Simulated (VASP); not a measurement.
# GaIr5 (P-3m1) in VASP: a series of runs

The runs below take GaIr5 through relaxation of cell and atoms, single point, with PBE.

Everything below comes from runs of VASP 6.6.1. Logs are shortened: lines on timing, memory, paths and dates and some standing lists are left out, and cuts for length are marked.

### Step 1. The cell of the first run

Symmetry: P-3m1, No. 164, trigonal system. The conventional cell has a = 2.718 Å, b = 2.718 Å, c = 13.320 Å, α = 90.00°, β = 90.00°, γ = 120.00°. Ga (site symmetry -3m) has 6 Ga at 2.72 Å and 6 Ir at 2.72 Å within 3.6 Å. Within 3.6 Å of Ir (site symmetry 3m) lie 9 Ir at 2.72 Å and 3 Ga at 2.72 Å. Ir (site symmetry 3m) has 12 Ir at 2.72 Å within 3.6 Å. Within 3.6 Å of Ir (site symmetry -3m) lie 12 Ir at 2.72 Å.

### Step 2. Relaxation of cell and atoms, PBE

The input, INCAR:

```
PREC = Accurate ; ENCUT = 600
EDIFF = 1E-6 ; ISMEAR = 0
SIGMA = 0.2 ; LREAL = False
LASPH = True ; NELM = 100
ALGO = Normal ; ISIF = 3
LWAVE = False ; LCHARG = False
GGA = PE ; IBRION = 2
NSW = 36 ; EDIFFG = -0.08
```

The input, KPOINTS:

```
regular mesh
0
Gamma
  7 7 2
```

The input, POSCAR:

```
GaIr5
1.0
    2.7180000000      0.0000000000      0.0000000000
   -1.3590000000      2.3538570500      0.0000000000
    0.0000000000      0.0000000000     13.3200000000
Ga Ir
1 5
Direct
    0.0000000000      0.0000000000      0.0000000000
    0.3333333300      0.6666666700      0.1666700000
    0.6666666700      0.3333333300      0.3333300000
    0.6666666700      0.3333333300      0.8333300000
    0.3333333300      0.6666666700      0.6666700000
    0.0000000000      0.0000000000      0.5000000000
```

Potentials or basis: VASP PAW PBE potentials, release 64 (Ga_d, Ir).

Run with:

```bash
cat potpaw_PBE.64/Ga_d/POTCAR potpaw_PBE.64/Ir/POTCAR > POTCAR
mpirun -np 1 vasp_std > vasp.out
```

OUTCAR:

```text
PREC = Accurate
   ENCUT = 600
   EDIFF = 1E-6
   ISMEAR = 0
   LREAL = False
   LASPH = True
   NELM = 100
   ISIF = 3
   GGA = PE
   IBRION = 2
   NSW = 36
   EDIFFG = -0.08

 ion  position               nearest neighbor table
   1  0.000  0.000  0.000-   2 2.72   4 2.72   4 2.72   2 2.72   4 2.72   2 2.72
   2  0.333  0.667  0.167-   3 2.72   3 2.72   3 2.72   1 2.72   1 2.72   1 2.72
   3  0.667  0.333  0.333-   2 2.72   2 2.72   2 2.72   6 2.72   6 2.72   6 2.72
   4  0.667  0.333  0.833-   5 2.72   5 2.72   5 2.72   1 2.72   1 2.72   1 2.72
   5  0.333  0.667  0.667-   4 2.72   4 2.72   4 2.72   6 2.72   6 2.72   6 2.72
   6  0.000  0.000  0.500-   3 2.72   5 2.72   3 2.72   5 2.72   3 2.72   5 2.72

  LATTYP: Found a hexagonal cell.
 ALAT       =     2.7180000000
 C/A-ratio  =     4.9006622517

  Lattice vectors:

 A1 = (   2.7180000000,   0.0000000000,   0.0000000000)
 A2 = (  -1.3590000000,   2.3538570500,   0.0000000000)
 A3 = (   0.0000000000,   0.0000000000,  13.3200000000)

Analysis of symmetry for initial positions (statically):
=====================================================================
 Subroutine PRICEL returns:
 Original cell was already a primitive cell.

 Routine SETGRP: Setting up the symmetry group for a
 hexagonal supercell.

 Subroutine GETGRP returns: Found 12 space group operations
 (whereof 12 operations were pure point group operations)
 out of a pool of 24 trial point group operations.

The static configuration has the point symmetry D_3d.

Analysis of symmetry for dynamics (positions and initial velocities):
=====================================================================
 Subroutine PRICEL returns:
 Original cell was already a primitive cell.

 Routine SETGRP: Setting up the symmetry group for a
 hexagonal supercell.

 Subroutine GETGRP returns: Found 12 space group operations
 (whereof 12 operations were pure point group operations)
 out of a pool of 24 trial point group operations.

The dynamic configuration has the point symmetry D_3d.

 Subroutine INISYM returns: Found 12 space group operations
 (whereof 12 operations are pure point group operations),
 and found     1 'primitive' translations

----------------------------------------------------------------------------------------

                                     Primitive cell

  volume of cell :      85.2185

  direct lattice vectors                    reciprocal lattice vectors
     2.718000000  0.000000000  0.000000000     0.367917586  0.212417317  0.000000000
    -1.359000000  2.353857050  0.000000000     0.000000000  0.424834635  0.000000000
     0.000000000  0.000000000 13.320000000     0.000000000  0.000000000  0.075075075

  length of vectors
     2.718000000  2.718000002 13.320000000     0.424834635  0.424834635  0.075075075

  position of ions in fractional coordinates (direct lattice)
     0.000000000  0.000000000  0.000000000
     0.333333330  0.666666670  0.166670000
     0.666666670  0.333333330  0.333330000
     0.666666670  0.333333330  0.833330000
     0.333333330  0.666666670  0.666670000
     0.000000000  0.000000000  0.500000000

  ion indices of the primitive-cell ions
   primitive index   ion index
                 1           1
                 2           2
                 3           3
                 4           4
                 5           5
                 6           6

----------------------------------------------------------------------------------------

 KPOINTS: regular mesh

Automatic generation of k-mesh.
 Grid dimensions read from file:
 generate k-points for:    7    7    2

 Generating k-lattice:

  Cartesian coordinates                     Fractional coordinates (reciprocal lattice)
     0.052559655  0.030345331  0.000000000     0.142857143  0.000000000  0.000000000
     0.000000000  0.060690662  0.000000000     0.000000000  0.142857143  0.000000000
     0.000000000  0.000000000  0.037537538     0.000000000  0.000000000  0.500000000

  Length of vectors
     0.060690662  0.060690662  0.037537538

  Shift w.r.t. Gamma in fractional coordinates (k-lattice)
     0.000000000  0.000000000  0.000000000

 Subroutine IBZKPT returns following result:
 ===========================================

 Found     16 irreducible k-points:

 Following reciprocal coordinates:
            Coordinates               Weight
  0.000000  0.000000  0.000000      1.000000
  0.142857  0.000000  0.000000      6.000000
  0.285714  0.000000  0.000000      6.000000
  0.428571  0.000000  0.000000      6.000000
  0.142857  0.142857  0.000000      6.000000
  0.285714  0.142857  0.000000     12.000000
[... 8 lines left out ...]
  0.428571  0.142857  0.500000      6.000000
  0.285714  0.285714  0.500000      6.000000
   k-points           NKPTS =     16   k-points in BZ     NKDIM =     16   number of bands    NBANDS=     34
   number of dos      NEDOS =    301   number of ions     NIONS =      6
   total plane-waves  NPLWV =  62208
   dimension x,y,z NGX =    24 NGY =   24 NGZ =  108
   dimension x,y,z NGXF=    48 NGYF=   48 NGZF=  216
   ions per type =               1   5
   NGX,Y,Z   is equivalent  to a cutoff of  14.68, 14.68, 13.48 a.u.
   NGXF,Y,Z  is equivalent  to a cutoff of  29.36, 29.36, 26.96 a.u.
 SYSTEM =  unknown system
   PREC   = accura    normal or accurate (medium, high low for compatibility)
   ISTART =      0    job   : 0-new  1-cont  2-samecut
   ICHARG =      2    charge: 1-file 2-atom 10-const
   ISPIN  =      1    spin polarized calculation?
   LNONCOLLINEAR =      F non collinear calculations
   LSORBIT =      F    spin-orbit coupling
   LASPH  =      T    aspherical Exc in radial PAW
   ENCUT  =  600.0 eV  44.10 Ry    6.64 a.u.   5.43  5.43 26.60*2*pi/ulx,y,z
   NELM   =    100;   NELMIN=  2; NELMDL= -5     # of ELM steps
   EDIFF  = 0.1E-05   stopping-criterion for ELM
   LREAL  =      F    real-space projection
   EDIFFG = -.8E-01   stopping-criterion for IOM
   NSW    =     36    number of steps for IOM
   IBRION =      2    ionic relax: 0-MD 1-quasi-New 2-CG
   NFREE  =      1    steps in history (QN), initial steepest desc. (CG)
   ISIF   =      3    stress and relaxation
   ISYM   =      2    0-nonsym 1-usesym 2-fastsym
   POTIM  = 0.5000    time-step for ionic-motion
   TEBEG  =    0.0;   TEEND  =   0.0 temperature during run
   PSTRESS=    0.0 pullay stress
   NELECT =      58.0000    total number of electrons
   NUPDOWN=      -1.0000    fix difference up-down
   EMIN   =  10.00;   EMAX   =-10.00  energy-range for DOS
   EFERMI =   0.00;   METHOD = LEGACY
   ISMEAR =     0;   SIGMA  =   0.20  broadening in eV -4-tet -1-fermi 0-gaus
   EFERMI_NEDOS =   21; number of points for ismear=-14 and -15
   IALGO  =     38    algorithm
   IMIX   =      4    mixing-type and parameters
     AMIX     =   0.40;   BMIX     =  1.00
     AMIX_MAG =   1.60;   BMIX_MAG =  1.00
  volume/ion in A,a.u.               =      14.20        95.85
  Fermi-wavevector in a.u.,A,eV,Ry     =   1.440035  2.721271 28.214394  2.073699
  Thomas-Fermi vector in A             =   2.558824
   LORBIT       =      0    0 simple, 1 ext, 2 COOP (PROOUT), +10 PAW based schemes
   GGA     = PE    functional components
   LHFCALC =     F    Hartree Fock is set to
   AEXX    =    0.0000 exact exchange contribution
   IVDW    =     0    specifies the selected vdW correction
   LEPSILON=     F    determine dielectric tensor
   LRPA    =     F    only Hartree local field effects (RPA)
 conjugate gradient relaxation of ions
 non-spin polarized calculation
 Gauss-broadening in eV      SIGMA  =   0.20
  energy-cutoff  :      600.00
  volume of cell :       85.22
 maximum number of plane-waves:      2898
 NGX is ok and might be reduce to    24
   NGX = 11   NGY = 11   NGZ = 53

--------------------------------------- Ionic step        1  -------------------------------------------

 number of electron      57.9999996 magnetization

 Free energy of the ion-electron system (eV)
  ---------------------------------------------------
  ext. energy  EPLUGINS =         0.00000000
  ---------------------------------------------------
  free energy    TOTEN  =       -47.52470988 eV

  energy without entropy =      -47.43494899  energy(sigma->0) =      -47.47982943

 E-fermi :  10.0000     XC(G=0): -13.7229

 val. band max:        9.9686465264   @ k =   0.1429   0.0000   0.5000
 cond. band min:      10.0041331118   @ k =   0.1429   0.0000   0.0000
 fundamental gap:      0.0354865853
 Fermi energy:        10.0000397020

 k-point     1 :       0.0000    0.0000    0.0000
  band No.  band energies     occupation
      1      -5.5016      2.00000
      2      -5.4384      2.00000
      3      -5.4384      2.00000
      4      -5.1236      2.00000
      5      -5.1236      2.00000
      6      -2.0588      2.00000
[... 883 lines left out ...]
 POSITION                                       TOTAL-FORCE (eV/Angst)
 -----------------------------------------------------------------------------------
      0.00000      0.00000      0.00000        -0.000000      0.000000      0.000000
     -0.00000      1.59521      2.10135         0.000000      0.000000      0.073091
      1.38149      0.79760      4.37740        -0.000000      0.000000     -0.253155
      1.38149      0.79760     11.06246        -0.000000      0.000000     -0.073091
     -0.00000      1.59521      8.78641         0.000000     -0.000000      0.253155
      0.00000      0.00000      6.58190        -0.000000      0.000000      0.000000
 -----------------------------------------------------------------------------------
    total drift:                               -0.000000      0.000000      0.000000

  FREE ENERGIE OF THE ION-ELECTRON SYSTEM (eV)
  ---------------------------------------------------
  free  energy   TOTEN  =       -47.6949177618 eV

  energy  without entropy=      -47.6072617406  energy(sigma->0) =      -47.65108975

--------------------------------------- Ionic step        9  -------------------------------------------

 number of electron      57.9999986 magnetization

 Free energy of the ion-electron system (eV)
  ---------------------------------------------------
  ext. energy  EPLUGINS =         0.00000000
  ---------------------------------------------------
  free energy    TOTEN  =       -47.69849470 eV

  energy without entropy =      -47.61031857  energy(sigma->0) =      -47.65440663

 E-fermi :   9.5940     XC(G=0): -13.6096

 val. band max:        9.5599866812   @ k =   0.2857   0.1429   0.5000
 cond. band min:       9.5987085245   @ k =   0.2857   0.0000   0.0000
 fundamental gap:      0.0387218433
 Fermi energy:         9.5939840933

 k-point     1 :       0.0000    0.0000    0.0000
  band No.  band energies     occupation
      1      -5.7007      2.00000
      2      -5.6522      2.00000
      3      -5.6522      2.00000
      4      -5.3725      2.00000
      5      -5.3725      2.00000
      6      -2.3374      2.00000
[... 603 lines left out ...]
 POSITION                                       TOTAL-FORCE (eV/Angst)
 -----------------------------------------------------------------------------------
      2.75928      0.00000      0.00000        -0.000000      0.000000      0.000000
     -0.00000      1.59307      2.10631         0.000000     -0.000000     -0.000452
      1.37964      0.79653      4.37182         0.000000      0.000000     -0.050080
      1.37964      0.79653     11.07454        -0.000000      0.000000      0.000452
     -0.00000      1.59307      8.80903        -0.000000     -0.000000      0.050080
      2.75928      0.00000      6.59042        -0.000000      0.000000      0.000000
 -----------------------------------------------------------------------------------
    total drift:                                0.000000     -0.000000     -0.000000

  FREE ENERGIE OF THE ION-ELECTRON SYSTEM (eV)
  ---------------------------------------------------
  free  energy   TOTEN  =       -47.6984946976 eV

  energy  without entropy=      -47.6103185654  energy(sigma->0) =      -47.65440663

 reached required accuracy - stopping structural energy minimisation
```

Wall time 5.9 min (1 thread of Intel Xeon Platinum 8488C (Sapphire Rapids), shared host); peak memory 0.27 GiB.

Results:

```
Free energy                           : -47.6985 eV
Relaxed volume                        : 14.48 Å³/atom
Relaxed cell                          : a = 2.759 Å, b = 2.759 Å, c = 13.181 Å, α = 90.00°, β = 90.00°, γ = 120.00°
Space group after relaxing (to 0.1 Å) : P-3m1 (No. 164)
Energy gained by relaxing             : 29.0 meV/atom
Ionic steps                           : 9
Pressure after relaxing               : 0.2 GPa
Largest force after relaxing          : 0.050 eV/Å
```

Forces on the atoms (eV/Å):
```
Ga   0.000  0.000  0.000
Ir   0.000  0.000  0.000
Ir   0.000  0.000 -0.050
Ir   0.000  0.000  0.000
Ir   0.000  0.000  0.050
Ir   0.000  0.000  0.000
```

Step by step:
| step | energy change (eV) | largest force (eV/Å) | pressure (GPa) | volume (Å³) |
| --- | --- | --- | --- | --- |
| 1 | 0.0000 | 0.9118 | 8.17 | 85.22 |
| 2 | 0.3511 | 0.2088 | -19.45 | 94.42 |
| 3 | -0.0986 | 0.6529 | -2.38 | 88.01 |
| 4 | -0.0987 | 0.6599 | -2.05 | 87.92 |
| 5 | -0.1413 | 0.4736 | 0.60 | 87.01 |
| 6 | -0.1414 | 0.4785 | 0.50 | 87.03 |
| 7 | -0.1690 | 0.2545 | -0.05 | 87.03 |
| 8 | -0.1702 | 0.2532 | -0.12 | 87.03 |
| 9 | -0.1738 | 0.0501 | 0.22 | 86.91 |

Final structure:
```
Ga Ir
1.0
     2.75928    0.00000    0.00000
    -1.37964    2.38960    0.00000
     0.00000    0.00000   13.18085
Ga Ir
1 5
Cartesian
  2.7593 0.0000 0.0000
  0.0000 1.5931 2.1063
  1.3796 0.7965 4.3718
  1.3796 0.7965 11.0745
  0.0000 1.5931 8.8090
  2.7593 0.0000 6.5904
```

Levels at points of the mesh, in eV from the Fermi level:
```
           k point  band 25  band 26  band 27  band 28  band 29  band 30  band 31  band 32  band 33  band 34
(0.00, 0.00, 0.00)    -3.13    -1.20    -1.20    -1.16    -1.16    -1.12    -0.79    -0.79    -0.14    -0.14
(0.00, 0.00, 0.50)    -2.58    -1.79    -1.20    -1.20    -1.16    -1.16    -0.81    -0.81    -0.10    -0.10
```

Caveat: the k points lie up to 0.38 Å⁻¹ apart in the final cell; the highest band isn't always empty, so the run may have too few bands; spin-orbit coupling is left out, which moves the levels of the heavy elements; the relaxation stopped at a loose force limit of 0.08 eV/Å, so its end isn't a converged minimum.

### Step 3. Single point, PBE

This run uses another cell than the first one, of 14.48 Å³/atom.

The input, INCAR:

```
SYSTEM = GaIr5
  ALGO = Fast
  EDIFF = 1E-6
  ENCUT = 520
  GGA = PE
  ISIF = 2
  ISMEAR = 0
  LASPH = .TRUE.
  LCHARG = .FALSE.
  LREAL = .FALSE.
  LWAVE = .FALSE.
  NBANDS = 38
  NELM = 60
  PREC = Accurate
  SIGMA = 0.1
```

The input, KPOINTS:

```
k-points
0
G
  12 12 4
  0 0 0
```

The input, POSCAR:

```
GaIr5
1.0
    2.7661642696      0.0000000000      0.0000000000
   -1.3830821348      2.3955685285      0.0000000000
    0.0000000000      0.0000000000     13.1122619923
Ga Ir
1 5
Direct
    0.0000000000      0.0000000000      0.0000000000
    0.3333333333      0.6666666667      0.1602203470
    0.6666666667      0.3333333333      0.3315061481
    0.6666666667      0.3333333333      0.8397796530
    0.3333333333      0.6666666667      0.6684938519
    0.0000000000      0.0000000000      0.5000000000
```

Potentials or basis: VASP PAW PBE potentials, release 64 (Ga_d, Ir).

Run with:

```bash
cat potpaw_PBE.64/Ga_d/POTCAR potpaw_PBE.64/Ir/POTCAR > POTCAR
mpirun -np 1 vasp_std > vasp.out
```

Wall time 4.1 min (1 thread of Intel Xeon Platinum 8488C (Sapphire Rapids), shared host); peak memory 0.36 GiB.

It converged, with:

```
Free energy            : -47.5213 eV
Pressure               : 0.5 GPa
Largest force          : 0.003 eV/Å
Band gap on the k mesh : zero (bands 29 and 30 overlap by 2.12 eV)
```

Forces in eV/Å, atoms in the order of the input:
```
Ga   0.000  0.000  0.000
Ir   0.000  0.000  0.003
Ir   0.000  0.000 -0.003
Ir   0.000  0.000 -0.003
Ir   0.000  0.000  0.003
Ir   0.000  0.000  0.000
```

Levels at points of the mesh, in eV from the Fermi level:
```
           k point  band 26  band 27  band 28  band 29  band 30  band 31
(0.00, 0.00, 0.00)    -1.18    -1.18    -1.16    -1.16    -1.01    -0.79
(0.50, 0.00, 0.00)     0.55     0.78     0.87     0.94     1.05     1.17
(0.00, 0.00, 0.50)    -1.70    -1.18    -1.18    -1.16    -1.16    -0.81
(0.50, 0.00, 0.50)     0.46     0.78     0.94     0.96     1.05     1.18
```

Caveat: spin-orbit coupling is left out, which moves the levels of the heavy elements.

Follow-up:

The output of one of the VASP runs behind these results (GaIr5, PBE, 7×7×2 mesh) holds a warning:

```
Your highest band is occupied at some k-points! Unless you are
performing a calculation for an insulator or semiconductor, without
unoccupied bands, you have included TOO FEW BANDS!! Please increase
the parameter NBANDS in file INCAR to ensure that the highest band
is unoccupied at all k-points. It is always recommended to include
a few unoccupied bands to accelerate the convergence of
molecular-dynamics runs (even for insulators or semiconductors),
since the presence of unoccupied bands improves wavefunction
prediction and helps to suppress 'band-crossings'.
```

With 34 bands the highest one wasn't always empty. A run without an empty band can't tell whether further states should be occupied, and if they should, its results are off.

So the calculation was run again with this line in the INCAR, all else as before:

```
NBANDS = 48
```

The warning no longer appears.

|  | first run | second run |
| --- | --- | --- |
| energy per atom, σ → 0 (eV) | -7.9424 | -7.9424 |
| relaxed volume per atom (Å³) | 14.48 | 14.49 |
| relaxed length of the first cell vector (Å) | 2.759 | 2.760 |
| relaxed length of the third cell vector (Å) | 13.181 | 13.183 |

Here the values hardly move, which could only be known by checking.

Both runs used VASP 6.6.1, the later one in a build with local bug fixes. The second took 6.6 min on one core of an Intel Xeon 6975P-C, on a shared host.
